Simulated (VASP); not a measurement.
Si3Ge:

```
Si Ge
1.0
     2.72238    0.00000    0.00000
    -1.36119    2.35765    0.00000
     0.00000    0.00000   10.10720
Si Ge
3 1
Direct
  0.33333 0.66667 0.75000
  0.33333 0.66667 0.25000
  0.66667 0.33333 0.00000
  0.66667 0.33333 0.50000
```

| Property | Result |
| --- | --- |
| Program | VASP 6.6.1 |
| Task | relaxation of cell and atoms |
| Functional | PBE |
| Potentials or basis | VASP PAW PBE potentials, release 64 (Si, Ge_d) |
| Cutoff | 500 eV |
| k mesh | 6 × 6 × 2 |
| Occupations | gaussian, width 0.1 eV |
| Spin | no spin polarisation |

At the start: pressure 1.1 GPa; volume 16.22 Å³/atom.

Q: How do energy, volume and symmetry change on relaxing?

A: Over 14 steps the energy falls by 58.6 meV/atom and the volume is 16.63 Å³/atom (+2.5 %); space group P-6m2 (No. 187, to 0.1 Å) before and after.

The path:
```csv
step,energy change (eV),largest force (eV/Å),pressure (GPa),volume (Å³)
1,0.0000,0.4795,1.08,64.87
2,-0.1116,0.3858,0.03,65.87
3,-0.1548,0.1452,-0.67,68.52
4,-0.2120,0.2684,-1.06,67.26
5,-0.2137,0.2424,-1.05,67.52
6,-0.2140,0.2540,-1.06,67.43
7,-0.2244,0.1869,0.40,66.15
8,-0.2246,0.1764,0.62,65.96
9,-0.2317,0.0853,0.55,65.82
10,-0.2318,0.0670,0.53,65.79
11,-0.2338,0.0422,0.08,66.25
12,-0.2342,0.0248,-0.26,66.59
13,-0.2345,0.0182,-0.06,66.47
14,-0.2345,0.0199,-0.11,66.50
```

Final structure:
```xyz
4
Lattice="2.6512 0.0000 0.0000 -1.3256 2.2960 0.0000 0.0000 0.0000 10.9248" Properties=species:S:1:pos:R:3 pbc="T T T"
Si    0.0000    1.5307    8.3226
Si    0.0000    1.5307    2.6022
Si    1.3256    0.7653    0.0000
Ge    1.3256    0.7653    5.4624
```

Caveat: the k points lie up to 0.46 Å⁻¹ apart in the final cell; the highest band isn't always empty, so the run may have too few bands.

The PBE cell relaxation behind this (4 atoms in its input) took 3.2 min (wall time) on one MPI rank of Intel Xeon Platinum 8375C (Ice Lake). Launch command: `mpirun -np 1 vasp_std > vasp.out`. The host was shared with other jobs.

Follow-up:

The output of the VASP run above holds a warning:

```
Your highest band is occupied at some k-points! Unless you are
performing a calculation for an insulator or semiconductor, without
unoccupied bands, you have included TOO FEW BANDS!! Please increase
the parameter NBANDS in file INCAR to ensure that the highest band
is unoccupied at all k-points. It is always recommended to include
a few unoccupied bands to accelerate the convergence of
molecular-dynamics runs (even for insulators or semiconductors),
since the presence of unoccupied bands improves wavefunction
prediction and helps to suppress 'band-crossings'.
```

With 17 bands the highest one wasn't always empty. A run without an empty band can't tell whether further states should be occupied, and if they should, its results are off.

The run was repeated with this line in the INCAR, and nothing else changed:

```
NBANDS = 24
```

The warning no longer appears.

|  | first run | second run |
| --- | --- | --- |
| relaxed volume per atom (Å³) | 16.63 | 16.64 |
| relaxed length of the first cell vector (Å) | 2.651 | 2.654 |
| relaxed length of the third cell vector (Å) | 10.925 | 10.908 |

Here the values hardly move, which could only be known by checking.

Both runs used VASP 6.6.1, the later one in a build with local bug fixes. The second took 116 s on one core of an Intel Xeon 6975P-C, on a shared host.
